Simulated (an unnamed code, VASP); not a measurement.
# Cross-check of TaO2 between VASP and the unnamed code, part 2 of 2

One calculation is typed for both programs; each brings its own data sets. How far apart do they land? The cell is taken from a series of runs on this material, whose earlier steps may have relaxed, scaled, displaced or heated it; both programs get it as it stands.

VASP 6.6.1 and the unnamed code.

So far: Set-up; VASP: zone-centre phonons, PBE.

### 3. The unnamed code: zone-centre phonons, PBE

Level of this step: the unnamed code beside VASP: Kohn-Sham DFT, plane waves, PBE (unnamed code).

The unnamed code runs on its default PAW (the set named soft_2) files.

The same cell, functional, mesh and smearing now go to the unnamed code, which takes its cutoff from its data sets.

Contents of input.yaml:

```yaml
crystal:
  lattice:
    - [2.9759263965, 0.0, 0.0]
    - [-1.4879631983, 2.5772278592, 0.0]
    - [0.0, 0.0, 28.7]
  atoms:
    - { symbol: Ta, position: [0.3333333333, 0.6666666667, 0.3484320557] }
    - { symbol: O, position: [0.6666666667, 0.3333333333, 0.3895865117] }
    - { symbol: O, position: [0.6666666667, 0.3333333333, 0.3072775997] }
  periodic: [true, true, false]
kpoints:
  mp_grid: { grid: [18, 18, 1] }
hamiltonian:
  xc: pbe
scf:
  occupations: { method: methfessel_paxton, width: 0.15 }
output:
  eigenvalues: true
phonons:
  method: dfpt
```

Run with:

```sh
> dft run input.yaml --threads 8 --pin off --max-ram 14336MiB --backend cpu --events-out ev --progress --plain --runs-dir out
```

Numbers of over 12 decimals in the logs are rounded to 6 here.

Log:

```text
Warning: crystal.symmetry: narrowed to the stabiliser of the run's FFT grids — unitary ops 12 → 6. A phonons.method: dfpt run fills in the rows of the dynamical matrix that it does not solve by its symmetry operations, which is exact only for operations that map its FFT grids onto themselves: filled in by any other, the frequencies could depend on the order in which like atoms are typed, or, by more than the grids' own error, on where the crystal sits among the grids' points. Excluded: 6 operations. The run can therefore solve more perturbations, solve them on more k-points, or both, and cost more. [rest of the remark cut]
Engine: dft, aarch64-unknown-linux-gnu
Pseudopotentials: kind: paw
Pseudopotential: Ta, paw, valence charge 13, recommended cutoff 420 eV (normal), Ta.paw
Pseudopotential: O, paw, valence charge 6, recommended cutoff 420 eV (normal), O.paw
Functional definition: PBE
  parameter kappa = 0.804
  parameter beta = 0.066725
  exchange = pbe_x(kappa = kappa, mu = beta*pi^2/3)
  correlation = pbe_c(beta = beta)
Crystal: 3 atoms, lattice volume = 220.119 Å³
Basis set: ecut = 420 eV, 4187 PW (Γ), exchange–correlation on 40×40×384 points (8 copies of the dense FFT grid, shifted against one another)
Bands: 17, of which v1, the nominal top of the filled ones, is band 13 counted from 1 (12 counted from 0)
Symmetry: 12 space group operations
k-points: 91 of 324 (irreducible under 2 space group operations, time reversal used)
Non-local potential: Ta, projectors of the file, l = 0: 3, l = 1: 2, l = 2: 2, l = 3: 1
Non-local potential: O, projectors of the file, l = 0: 2, l = 1: 2, l = 2: 1
PAW form: soft (Blöchl's): semilocal exchange-correlation on the pseudo side does not see the compensation charge
PAW one-centre angular grid: Ta, 590 points (default); XC on 64 Gauss nodes
PAW one-centre angular grid: O, 110 points (default); XC on 64 Gauss nodes
Initial density: superposition of atomic densities (neutral atoms: chi_scale 0, normalization atom), corrected by the library's trained network
Initial wavefunctions: pseudopotential atomic-orbital guess
Functional: x = pbe(κ = 0.804, μ = 0.219515), c = pbe(β = 0.066725)
SCF iter   1: F=—  HF=-11069.071894 eV  |F-HF|=—  |Δ(HF+E_count)|=         —  Δρ=2.83e-3  dr2=1.05e-2  ethr=1.77e-3  ⟨swp⟩=11.6  Hψ=13279  notcnv=0
preconditioner: auto → LDOS  [metal: Δε(μ)=0.014 eV  Ē_g=11.997 eV  σ=0.150 eV  W_gap=0.08  n_scr=16 (ndim 8)  ℏωp=10.3 eV  f_vac=0.814  D(μ)=3.53/eV (n_scr^D=14)  β→1.0]
SCF iter   2: F=—  HF=-11069.073457 eV  |F-HF|=—  |Δ(HF+E_count)|=   1.56e-3  S|Δr|=    0.00e0  Δρ=8.65e-4  dr2=6.77e-4  ethr=4.20e-5  ⟨swp⟩=3.4  Hψ=4193  notcnv=0  defer=2
SCF iter   3: F=—  HF=-11069.073987 eV  |F-HF|=—  |Δ(HF+E_count)|=   5.30e-4  S|Δr|=    0.00e0  Δρ=3.78e-4  dr2=1.97e-4  ethr=2.71e-6  ⟨swp⟩=3.6  Hψ=3474  notcnv=0  defer=2
SCF iter   4: F=—  HF=-11069.074082 eV  |F-HF|=—  |Δ(HF+E_count)|=   9.53e-5  S|Δr|=    0.00e0  Δρ=1.45e-4  dr2=2.22e-5  ethr=7.89e-7  ⟨swp⟩=3.1  Hψ=2901  notcnv=0  defer=2
SCF iter   5: F=—  HF=-11069.074110 eV  |F-HF|=—  |Δ(HF+E_count)|=   2.78e-5  S|Δr|=    0.00e0  Δρ=4.84e-5  dr2=2.05e-6  ethr=8.88e-8  ⟨swp⟩=3.4  Hψ=3446  notcnv=0  defer=2
SCF iter   6: F=—  HF=-11069.074209 eV  |F-HF|=—  |Δ(HF+E_count)|=   9.85e-5  S|Δr|=    0.00e0  Δρ=1.97e-5  dr2=3.62e-7  ethr=8.20e-9  ⟨swp⟩=3.6  Hψ=3341  notcnv=0  defer=2
SCF iter   7: F=—  HF=-11069.074211 eV  |F-HF|=—  |Δ(HF+E_count)|=   1.90e-6  S|Δr|=    0.00e0  Δρ=8.78e-6  dr2=1.07e-7  ethr=1.45e-9  ⟨swp⟩=3.2  Hψ=3042  notcnv=0  defer=2
SCF iter   8: F=—  HF=-11069.074211 eV  |F-HF|=—  |Δ(HF+E_count)|=   6.12e-7  S|Δr|=    0.00e0  Δρ=2.28e-6  dr2=1.57e-8  ethr=4.27e-10  ⟨swp⟩=3.1  Hψ=2820  notcnv=0  defer=2
SCF iter   9: F=—  HF=-11069.074211 eV  |F-HF|=—  |Δ(HF+E_count)|=   7.79e-8  S|Δr|=    0.00e0  Δρ=8.62e-7  dr2=1.25e-9  ethr=6.27e-11  ⟨swp⟩=3.4  Hψ=3004  notcnv=0  defer=2
SCF iter  10: F=—  HF=-11069.074211 eV  |F-HF|=—  |Δ(HF+E_count)|=   2.29e-8  S|Δr|=    0.00e0  Δρ=2.67e-7  dr2=7.91e-11  ethr=4.98e-12  ⟨swp⟩=3.6  Hψ=3362  notcnv=0  defer=2
SCF iter  11: F=-11069.074211 eV  HF=-11069.074211 eV  |F-HF|=2.41e-9  |Δ(HF+E_count)|=   1.62e-8  S|Δr|=    0.00e0  Δρ=8.86e-8  dr2=5.19e-12  ethr=1.00e-12  ⟨swp⟩=16.9  Hψ=14441  notcnv=0
SCF 1 converged in 11 iterations: F = -11069.074211 eV  dr2 = 5.19e-12
  greatest PAW one-centre occupation: 0.999 electrons in one spin orbital (limit 2), on the Ta atom at site 0 (counted from 0), in its partial waves of l = 0
DFPT response loops at Γ: preconditioner auto → none (partly filled bands, converged f_vac=0.812); β = 0.50; Broyden in place of MSR1
SCF converged after 11 iterations
Stability not checked: this state was not tested for a lower state beside it, because cold or Methfessel-Paxton smearing, or corrected tetrahedra, fill the levels in a way that the test cannot read (fill_not_monotonic; see scf.lower_state_search)
Free energy (F): -11069.074211 eV
Harris-Foulkes:  -11069.074211 eV  (|F-HF|=2.41e-9)
Internal energy: -11069.068674 eV  (E = F + TS)
E sigma→0 (E₀):  -11069.072827 eV
Entropy (-TS):   -0.005538 eV (-1.846 meV/atom)
Fermi energy:    -6.784607 eV
Step filling:    the computed levels leave a gap of 0.0000 eV = 0.0 smearing widths at the electron count; against every level under it full and every level over it empty, smearing changes F+E_penalty+E_count by -2.669 meV and its σ→0 estimate by -1.285 meV
--- Per-component energies (eV) ---
  E_band       = -644.406680
  E_kinetic    = 715.111016
  E_local      = -46151.739113  (includes V_loc(G=0)·N_el)
  E_nonlocal   = 110.065186
  E_hartree    = 22628.998269
  E_xc         = -365.531162
  E_vxc        = -391.644134  (∫ρ·V_xc dr)
  E_paw        = -8712.521774  (= ΣΔE_a)
  E_vpaw       = -184.201336  (= ΣTr[D̂ρ^β])
  E_aug_tail   = 0.005159  (compensation charges beyond the density's cutoff)
  E_ewald      = 20706.543745
  E_smearing   = -0.005538  (= −TS)
  E_closure    = -0.000000  (closes the sum)
  Σ components = -11069.074211   (vs F -11069.074211, Δ=0.00e0)
--- Band table (eV; the first three rows and the last of 91) ---
  k-point 0: bands = [... 9 lower, -10.3978, -10.3978, -9.0314, -4.9517, -3.3717, -2.9501, -2.9501, -2.2426]
  k-point 1: bands = [... 9 lower, -10.4702, -10.4472, -8.9872, -5.0161, -3.3041, -2.9348, -2.8151, -2.3394]
  k-point 2: bands = [... 9 lower, -10.6509, -10.5849, -8.8970, -5.2948, -2.8847, -2.8806, -2.5787, -2.5245]
  k-point 90: bands = [... 9 lower, -10.6038, -10.5453, -8.9650, -7.0767, -3.1100, -1.6227, -0.9869, -0.0921]
--- Phonons (Γ-DFPT): 6 representative perturbations + reference, on 91 of 324 k-points (Σ response iterations 38) ---
  ASR residual: 6.700e-5 → 0.000e0 eV/Å²; symmetrization residual: 1.276e-5 eV/Å²
  The last average, over the group as it would stand without the narrowing to the FFT grids, took up to 9.828e-7 eV/Å² of the zone centre's force constants
  ASR residual per site (eV/Å²): 4.89e-5 6.70e-5 4.58e-5
  Γ frequencies (cm⁻¹): -385.13 -385.13 0.00 0.00 0.00 343.28 343.28 606.06 673.31
  non-analytic LO–TO correction: not included (Born effective charges unavailable; polar crystals: no LO–TO splitting at Γ)
```

Run time: 45 s. Hardware: 8 threads of Arm Neoverse V2, shared host; peak memory 1.3 GiB.

### 4. Side by side

Known differences besides the potentials themselves: the unnamed code cuts the interaction across the vacuum, VASP repeats the sheet with a dipole correction (LDIPOL); the data sets hold 25 valence electrons in the unnamed code (on its default PAW (the set named soft_2) files) and 23 in VASP; the cutoff is 420 eV in the unnamed code and 600 eV in VASP. Total energies have different zeros and are not compared.

Compared:

| quantity | unnamed code | VASP | difference |
| --- | --- | --- | --- |
| frequency 3 of the sorted lists (cm⁻¹) | 0.0 | -58.5 | +58.5 |

That frequency is where the two lists differ most. Here are all the zone-centre modes by rising frequency (cm⁻¹; imaginary ones negative). Three are rigid translations and should lie at zero:

| program | modes |
| --- | --- |
| unnamed code | -385.1, -385.1, 0.0, 0.0, 0.0, 343.3, 343.3, 606.1, 673.3 |
| VASP | -377.5, -377.5, -58.5, 0.4, 0.4, 349.7, 349.7, 552.8, 676.2 |

Not compared: the zone-centre modes one by one (VASP has an acoustic mode far from zero). Where the cell holds vacuum, a pressure given here is an average over it and none of the material.

### 5. Outcome

* difference in frequency 3 of the sorted lists (zone-centre phonons, PBE): 58 cm⁻¹

The difference in frequency 3 of the sorted lists is 58 cm⁻¹ (zone-centre phonons, PBE). The data sets hold unlike numbers of valence electrons (25 in the unnamed code and 23 in VASP), so part of the differences may come from the potentials. What causes the difference of the zone-centre phonons, PBE pair stays open here. Such differences can come from data sets, numerical settings and the points named under the comparisons, not from the functional's error against experiment.

### Going back: the dipole correction in a response run

The run discussed here is shown in an earlier part, not in this one.

The input of VASP's phonon run of TaO2 at PBE combines linear response (IBRION = 8) with the dipole correction (LDIPOL). VASP doesn't warn of that, but in this version the combination can spoil the modes that move atoms along the normal. The modes show it: a free slab can be moved in any direction at no cost, so three of them must be zero, yet only two lie within 10 cm⁻¹ of zero.

The rerun leaves the dipole correction out. Changes to INCAR:

```diff
-LDIPOL = .TRUE.
-IDIPOL = 3
-DIPOL = 0.5 0.5 0.348
-LVHAR = .TRUE.
-KPAR = 2
+KPAR = 16
```

KPAR shares the k points among the ranks. Before and after:

| run | LDIPOL |
| --- | --- |
| first run | on |
| rerun | off |
| finite displacements | on |

The modes in cm⁻¹, with imaginary ones negative and each column sorted, so that a row need not be the same vibration throughout:

| no. | first run | rerun | finite displacements | unnamed code, unchanged |
| --- | --- | --- | --- | --- |
| 1 | -377.5 | -377.5 | -371.3 | -385.1 |
| 2 | -377.5 | -377.5 | -371.3 | -385.1 |
| 3 | -58.5 | -0.1 | -0.1 | 0.0 |
| 4 | 0.4 | 0.4 | 4.7 | 0.0 |
| 5 | 0.4 | 0.4 | 4.7 | 0.0 |
| 6 | 349.7 | 349.7 | 349.4 | 343.3 |
| 7 | 349.7 | 349.7 | 349.4 | 343.3 |
| 8 | 552.8 | 604.4 | 606.9 | 606.1 |
| 9 | 676.2 | 675.4 | 675.5 | 673.3 |

Finite displacements (IBRION = 6) are an independent check, and do work with the dipole correction. Row by row, the rerun and that check differ by at most 6.3 cm⁻¹. Differences are taken before rounding. The first run was on 2 MPI ranks of AMD EPYC 7R43 (Zen 3), shared host. The new runs used another build of VASP 6.6.1, on 16 MPI ranks of AMD EPYC (Zen 3) in a virtual machine, shared host.

Row by row, the first run and the rerun differ most at no. 3 (-58.5 against -0.1 cm⁻¹) and no. 8 (552.8 against 604.4 cm⁻¹). Row by row, the rerun and the unnamed code differ most at no. 1 (-377.5 against -385.1 cm⁻¹) and no. 2 (-377.5 against -385.1 cm⁻¹). These values supersede the first ones. Other numbers and conclusions above still rest on the first settings, and may be off too.

[Lines on the potential files, build, host, timing and source positions are cut from VASP's logs without a mark.]

[Logs are printed without paths, hosts, clocks, repeated set-up lines and the standing remarks that a program may print on its own settings, such as how far it seeks lower states.]

[Hosts, paths, dates, database ids (printed as entryN), source tags and the programs' standing remarks are cut or masked in the printed files.]

[VASP runs that did not converge can be left out without a line of their own.]
